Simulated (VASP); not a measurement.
# Al8HRu8 (a cell with a defect) in VASP: single point with PBE

Aim: the single point of Al8HRu8 (a cell with a defect) with PBE.

Everything below comes from runs of VASP 6.6.1. Logs are shortened: lines on timing, memory, paths and dates and some standing lists are left out, and cuts for length are marked.

### 1 The cell of the first run

The cell holds a defect, 17 atoms: a = 6.188 Å, b = 6.188 Å, c = 6.188 Å, α = 90.00°, β = 90.00°, γ = 90.00°.

### 2 Single point, PBE

File INCAR:

```
SYSTEM = Al8HRu8
PREC = Accurate ; ENCUT = 520
EDIFF = 1E-6 ; ISMEAR = -1
SIGMA = 1.0 ; LREAL = Auto
LASPH = .TRUE. ; NELM = 80
ALGO = Normal ; ISIF = 2
LWAVE = .FALSE. ; LCHARG = .TRUE.
GGA = PE ; LELF = .TRUE.
LVHAR = .TRUE. ; NBANDS = 82
```

File KPOINTS:

```
Automatic mesh
0
G
  3 3 3
  0 0 0
```

File POSCAR:

```
Al8HRu8
1.0
    6.1881700300      0.0000000000      0.0000000000
    0.0000000000      6.1881700300      0.0000000000
    0.0000000000      0.0000000000      6.1881700300
Al Ru H
8 8 1
Direct
    0.0157747766     -0.0041553480     -0.0109972738
    0.0155831206     -0.0041042828      0.5113411533
    0.0107351607      0.4975013591     -0.0026946577
    0.0106918523      0.4975039446      0.5032204973
    0.5065345627     -0.0021694620     -0.0006509194
    0.5066321683     -0.0021592813      0.5011436313
    0.5051391582      0.4974278317     -0.0031122286
    0.5051485310      0.4974271853      0.5036671560
    0.2573001376      0.2470276338      0.2502854628
    0.2599829986      0.2482152224      0.7502474847
    0.2586401137      0.7477574109      0.2502896644
    0.2615728062      0.7448043570      0.7502245377
    0.7534225752      0.2644411825      0.2502895028
    0.7584098332      0.2464521810      0.7502696237
    0.7560490383      0.7366977601      0.2502765749
    0.7580565785      0.7484068760      0.7502628366
   -0.1549968723      0.0022229512      0.2494708440
```

Potentials or basis: VASP PAW PBE potentials, release 64 (Al, Ru_pv, H).

Launch:

```
cat potpaw_PBE.64/Al/POTCAR potpaw_PBE.64/Ru_pv/POTCAR potpaw_PBE.64/H/POTCAR > POTCAR
mpirun -np 1 vasp_std > vasp.out
```

OUTCAR:

```text
SYSTEM = Al8HRu8
   PREC = Accurate
   ENCUT = 520
   EDIFF = 1E-6
   ISMEAR = -1
   LREAL = Auto
   LASPH = .TRUE.
   NELM = 80
   ISIF = 2
   GGA = PE

 ion  position               nearest neighbor table
   1  0.016  0.996  0.989-  17 1.93  10 2.63  12 2.63  16 2.66  14 2.67  11 2.69   9 2.70  15 2.79
                            13 2.83   2 2.96   5 3.04   3 3.08   3 3.10   5 3.15   2 3.23
   2  0.016  0.996  0.511-  17 1.93  10 2.63  12 2.63  16 2.66  14 2.67  11 2.69   9 2.69  15 2.79
                            13 2.83   1 2.96   6 3.04   4 3.08   4 3.10   6 3.15   1 3.23
   3  0.011  0.498  0.997-  13 2.66  12 2.66  10 2.66  15 2.67   9 2.68  14 2.68  16 2.68  11 2.68
                             4 3.06   7 3.06   1 3.08   1 3.10   7 3.13   4 3.13
   4  0.011  0.498  0.503-  13 2.66  12 2.66  10 2.66  15 2.67   9 2.68  14 2.68  16 2.68  11 2.68
                             3 3.06   8 3.06   2 3.08   2 3.10   8 3.13   3 3.13
   5  0.507  0.998  0.999-  10 2.67  12 2.67  11 2.68   9 2.68  14 2.68  16 2.68  15 2.72  13 2.73
                             1 3.04   6 3.08   7 3.09   7 3.10   6 3.11   1 3.15
   6  0.507  0.998  0.501-  10 2.67  12 2.67  11 2.68   9 2.68  14 2.68  16 2.68  15 2.72  13 2.73
                             2 3.04   5 3.08   8 3.09   8 3.10   5 3.11   2 3.15
   7  0.505  0.497  0.997-  13 2.63  12 2.64  10 2.65  15 2.66  11 2.68  16 2.68  14 2.68   9 2.69
                             8 3.05   3 3.06   5 3.09   5 3.10   3 3.13   8 3.14
   8  0.505  0.497  0.504-  13 2.63  12 2.63  10 2.65  15 2.66  11 2.68  16 2.68  14 2.68   9 2.69
                             7 3.05   4 3.06   6 3.09   6 3.10   4 3.13   7 3.14
   9  0.257  0.247  0.250-   5 2.68   6 2.68   4 2.68   3 2.68   8 2.69   7 2.69   2 2.69   1 2.70
                            13 3.07  11 3.09  10 3.09  10 3.09  11 3.10  13 3.12
  10  0.260  0.248  0.750-   1 2.63   2 2.63   8 2.65   7 2.65   3 2.66   4 2.66   5 2.67   6 2.67
                            12 3.07  14 3.08   9 3.09   9 3.09  14 3.10  12 3.12
  11  0.259  0.748  0.250-   5 2.68   6 2.68   8 2.68   7 2.68   4 2.68   3 2.68   2 2.69   1 2.69
                            15 3.08   9 3.09  12 3.09  12 3.09   9 3.10  15 3.11
  12  0.262  0.745  0.750-   1 2.63   2 2.63   8 2.63   7 2.64   4 2.66   3 2.66   5 2.67   6 2.67
                            16 3.07  10 3.07  11 3.09  11 3.09  10 3.12  16 3.12
  13  0.753  0.264  0.250-  17 1.72   8 2.63   7 2.63   4 2.66   3 2.66   6 2.73   5 2.73   2 2.83
                             1 2.83  15 2.92   9 3.07  14 3.10  14 3.10   9 3.12  15 3.27
  14  0.758  0.246  0.750-   2 2.67   1 2.67   6 2.68   5 2.68   4 2.68   3 2.68   8 2.68   7 2.68
                            16 3.08  10 3.08  13 3.10  13 3.10  10 3.10  16 3.11
  15  0.756  0.737  0.250-  17 1.73   8 2.66   7 2.66   4 2.67   3 2.67   6 2.72   5 2.72   2 2.79
                             1 2.79  13 2.92  11 3.08  16 3.09  16 3.10  11 3.11  13 3.27
  16  0.758  0.748  0.750-   1 2.66   2 2.66   6 2.68   5 2.68   8 2.68   7 2.68   4 2.68   3 2.68
                            12 3.07  14 3.08  15 3.09  15 3.10  14 3.11  12 3.12
  17  0.845  0.002  0.249-  13 1.72  15 1.73   1 1.93   2 1.93

  LATTYP: Found a simple cubic cell.
 ALAT       =     6.1881700300

  Lattice vectors:

 A1 = (   6.1881700300,   0.0000000000,   0.0000000000)
 A2 = (   0.0000000000,   6.1881700300,   0.0000000000)
 A3 = (   0.0000000000,   0.0000000000,   6.1881700300)

Analysis of symmetry for initial positions (statically):
=====================================================================
 Subroutine PRICEL returns:
 Original cell was already a primitive cell.

 Routine SETGRP: Setting up the symmetry group for a
 simple cubic supercell.

 Subroutine GETGRP returns: Found  1 space group operations
 (whereof  1 operations were pure point group operations)
 out of a pool of 48 trial point group operations.

The static configuration has the point symmetry C_1 .

Analysis of symmetry for dynamics (positions and initial velocities):
=====================================================================
 Subroutine PRICEL returns:
 Original cell was already a primitive cell.

 Routine SETGRP: Setting up the symmetry group for a
 simple cubic supercell.

 Subroutine GETGRP returns: Found  1 space group operations
 (whereof  1 operations were pure point group operations)
 out of a pool of 48 trial point group operations.

The dynamic configuration has the point symmetry C_1 .

 Subroutine INISYM returns: Found  1 space group operations
 (whereof  1 operations are pure point group operations),
 and found     1 'primitive' translations

----------------------------------------------------------------------------------------

                                     Primitive cell

  volume of cell :     236.9664

[... 66 lines left out ...]
     0.000000000  0.000000000  0.000000000

 Subroutine IBZKPT returns following result:
 ===========================================

 Found     14 irreducible k-points:

 Following reciprocal coordinates:
            Coordinates               Weight
  0.000000  0.000000  0.000000      1.000000
  0.333333  0.000000  0.000000      2.000000
  0.000000  0.333333  0.000000      2.000000
  0.000000  0.000000  0.333333      2.000000
  0.333333  0.333333  0.000000      2.000000
  0.000000  0.333333  0.333333      2.000000
  0.333333  0.000000  0.333333      2.000000
 -0.333333  0.333333  0.000000      2.000000
 -0.333333  0.000000  0.333333      2.000000
  0.000000 -0.333333  0.333333      2.000000
  0.333333  0.333333  0.333333      2.000000
 -0.333333  0.333333  0.333333      2.000000
 -0.333333 -0.333333  0.333333      2.000000
  0.333333 -0.333333  0.333333      2.000000
   k-points           NKPTS =     14   k-points in BZ     NKDIM =     14   number of bands    NBANDS=     82
   number of dos      NEDOS =    301   number of ions     NIONS =     17
   total plane-waves  NPLWV = 110592
   dimension x,y,z NGX =    48 NGY =   48 NGZ =   48
   dimension x,y,z NGXF=    96 NGYF=   96 NGZF=   96
   ions per type =               8   8   1
   NGX,Y,Z   is equivalent  to a cutoff of  12.90, 12.90, 12.90 a.u.
   NGXF,Y,Z  is equivalent  to a cutoff of  25.79, 25.79, 25.79 a.u.
 SYSTEM =  Al8HRu8
   PREC   = accura    normal or accurate (medium, high low for compatibility)
   ISTART =      0    job   : 0-new  1-cont  2-samecut
   ICHARG =      2    charge: 1-file 2-atom 10-const
   ISPIN  =      1    spin polarized calculation?
   LNONCOLLINEAR =      F non collinear calculations
   LSORBIT =      F    spin-orbit coupling
   LASPH  =      T    aspherical Exc in radial PAW
   ENCUT  =  520.0 eV  38.22 Ry    6.18 a.u.  11.51 11.51 11.51*2*pi/ulx,y,z
   NELM   =     80;   NELMIN=  2; NELMDL= -5     # of ELM steps
   EDIFF  = 0.1E-05   stopping-criterion for ELM
   LREAL  =      T    real-space projection
   EDIFFG = 0.1E-04   stopping-criterion for IOM
   NSW    =      0    number of steps for IOM
   IBRION =     -1    ionic relax: 0-MD 1-quasi-New 2-CG
   NFREE  =      0    steps in history (QN), initial steepest desc. (CG)
   ISIF   =      2    stress and relaxation
   ISYM   =      2    0-nonsym 1-usesym 2-fastsym
   POTIM  = 0.5000    time-step for ionic-motion
   TEBEG  =    0.0;   TEEND  =   0.0 temperature during run
   PSTRESS=    0.0 pullay stress
   NELECT =     137.0000    total number of electrons
   NUPDOWN=      -1.0000    fix difference up-down
   EMIN   =  10.00;   EMAX   =-10.00  energy-range for DOS
   EFERMI =   0.00;   METHOD = LEGACY
   ISMEAR =    -1;   SIGMA  =   1.00  broadening in eV -4-tet -1-fermi 0-gaus
   EFERMI_NEDOS =   21; number of points for ismear=-14 and -15
   IALGO  =     38    algorithm
   IMIX   =      4    mixing-type and parameters
     AMIX     =   0.40;   BMIX     =  1.00
     AMIX_MAG =   1.60;   BMIX_MAG =  1.00
  volume/ion in A,a.u.               =      13.94        94.07
  Fermi-wavevector in a.u.,A,eV,Ry     =   1.363807  2.577221 25.306406  1.859968
  Thomas-Fermi vector in A             =   2.490177
   LORBIT       =      0    0 simple, 1 ext, 2 COOP (PROOUT), +10 PAW based schemes
   GGA     = PE    functional components
   LHFCALC =     F    Hartree Fock is set to
   AEXX    =    0.0000 exact exchange contribution
   IVDW    =     0    specifies the selected vdW correction
   LEPSILON=     F    determine dielectric tensor
   LRPA    =     F    only Hartree local field effects (RPA)
 non-spin polarized calculation
  energy-cutoff  :      520.00
  volume of cell :      236.97
 maximum number of plane-waves:      6403
 NGX is ok and might be reduce to    48
   NGX = 23   NGY = 23   NGZ = 23

 number of electron     137.0000011 magnetization

 Free energy of the ion-electron system (eV)
  ---------------------------------------------------
  ext. energy  EPLUGINS =         0.00000000
  ---------------------------------------------------
  free energy    TOTEN  =      -133.65246770 eV

  energy without entropy =     -101.08483109  energy(sigma->0) =     -117.36864939

 E-fermi :  10.3004     XC(G=0): -12.0990

 val. band max:       10.1969211297   @ k =   0.3333   0.0000   0.0000
 cond. band min:      10.5052663088   @ k =   0.0000   0.0000   0.0000
 fundamental gap:      0.3083451791
 Fermi energy:        10.3004289549

 k-point     1 :       0.0000    0.0000    0.0000
  band No.  band energies     occupation
      1     -32.6279      2.00000
      2     -32.4727      2.00000
      3     -32.4425      2.00000
      4     -32.4398      2.00000
      5     -32.4208      2.00000
      6     -32.4201      2.00000
[... 1151 lines left out ...]
     79      13.6178      0.06996
     80      13.8523      0.05575
 [bands above 80 left out]

------------------------ aborting loop because EDIFF is reached ----------------------------------------

  FORCE on cell =-STRESS in cart. coord.  units (eV):
  Direction    XX          YY          ZZ          XY          YZ          ZX
  --------------------------------------------------------------------------------------
  -------------------------------------------------------------------------------------
  Total        1.8950427      2.8930956      2.0142813     -0.1719297      0.0036834     -0.0078204
  in kB       12.8127654     19.5608017     13.6189614     -1.1624511      0.0249041     -0.0528754
  external PRESSURE =      15.3308428 kB  Pullay stress =       0.0000000 kB

 VOLUME and BASIS-vectors are now :
 -----------------------------------------------------------------------------
  energy-cutoff  :      520.00
  volume of cell :      236.97
      direct lattice vectors                 reciprocal lattice vectors
     6.188170030  0.000000000  0.000000000     0.161598662  0.000000000  0.000000000
     0.000000000  6.188170030  0.000000000     0.000000000  0.161598662  0.000000000
     0.000000000  0.000000000  6.188170030     0.000000000  0.000000000  0.161598662

 POSITION                                       TOTAL-FORCE (eV/Angst)
 -----------------------------------------------------------------------------------
      0.09762      6.16246      6.12012         0.006401      0.035329      0.002848
      0.09643      6.16277      3.16427         0.005624      0.034543     -0.006647
      0.06643      3.07862      6.17150         0.006939      0.008652     -0.003685
      0.06616      3.07864      3.11401         0.008141      0.009665      0.004380
      3.13452      6.17475      6.18414        -0.000203      0.003566     -0.002273
      3.13513      6.17481      3.10116        -0.001878      0.003680      0.004072
[... 9 lines left out ...]
      4.69098      4.63127      4.64275        -0.001685      0.007104      0.000509
      5.22902      0.01376      1.54377        -0.046827     -0.090059      0.006946
 -----------------------------------------------------------------------------------
    total drift:                               -0.015774     -0.000453      0.001795

  FREE ENERGIE OF THE ION-ELECTRON SYSTEM (eV)
  ---------------------------------------------------
  free  energy   TOTEN  =      -133.6524676981 eV

  energy  without entropy=     -101.0848310912  energy(sigma->0) =     -117.36864939
```

Run time: 7.4 min. Hardware: 1 thread of Intel Xeon Platinum 8488C (Sapphire Rapids), shared host; peak memory 0.43 GiB.

Results:

```yaml
Free_energy: -133.6525 eV
Pressure: 1.5 GPa
Largest_force: 0.102 eV/Å
Band_gap_on_the_k_mesh: zero (an odd number of electrons rules out a gap without spin polarisation)
```

Forces in eV/Å, atoms in the order of the input:
```
Al   0.006  0.035  0.003
Al   0.006  0.035 -0.007
Al   0.007  0.009 -0.004
Al   0.008  0.010  0.004
Al   0.000  0.004 -0.002
Al  -0.002  0.004  0.004
Al  -0.005  0.014  0.001
Al  -0.005  0.013 -0.002
Ru   0.019 -0.005 -0.001
Ru   0.012  0.023 -0.001
Ru   0.002  0.011 -0.001
Ru  -0.015  0.021 -0.001
Ru   0.036 -0.042 -0.002
Ru   0.001 -0.007  0.001
Ru  -0.022 -0.041 -0.001
Ru  -0.002  0.007  0.001
H   -0.047 -0.090  0.007
```

Caveat: the highest band isn't always empty, so the run may have too few bands; so wide a smearing shifts energies and pressures.

The gap in the log of VASP goes by the Fermi energy; the results here count the filled bands.

Refining the calculation:

There is a warning in the output of the VASP run above:

```
Your highest band is occupied at some k-points! Unless you are
performing a calculation for an insulator or semiconductor, without
unoccupied bands, you have included TOO FEW BANDS!! Please increase
the parameter NBANDS in file INCAR to ensure that the highest band
is unoccupied at all k-points. It is always recommended to include
a few unoccupied bands to accelerate the convergence of
molecular-dynamics runs (even for insulators or semiconductors),
since the presence of unoccupied bands improves wavefunction
prediction and helps to suppress 'band-crossings'.
```

With 82 bands the highest one wasn't always empty. A run without an empty band can't tell whether further states should be occupied, and if they should, its results are off.

The run was repeated with this line in the INCAR, and nothing else changed:

```
NBANDS = 115
```

The warning no longer appears.

|  | first run | second run |
| --- | --- | --- |
| energy per atom, σ → 0 (eV) | -6.9040 | -6.8793 |
| pressure (GPa) | 1.53 | 2.30 |
| largest force on an atom (eV/Å) | 0.102 | 0.096 |

With the change the energy per atom rises by 0.0247 eV and the pressure rises by 0.77 GPa. As far as this setting goes, the second run's values are the better ones. The other settings and the input cell are as before, and weren't tested.

Both runs used VASP 6.6.1, the later one in a build with local bug fixes that don't change this comparison. The second took 9.5 min on one core of an Intel Xeon 6975P-C, on a shared host.
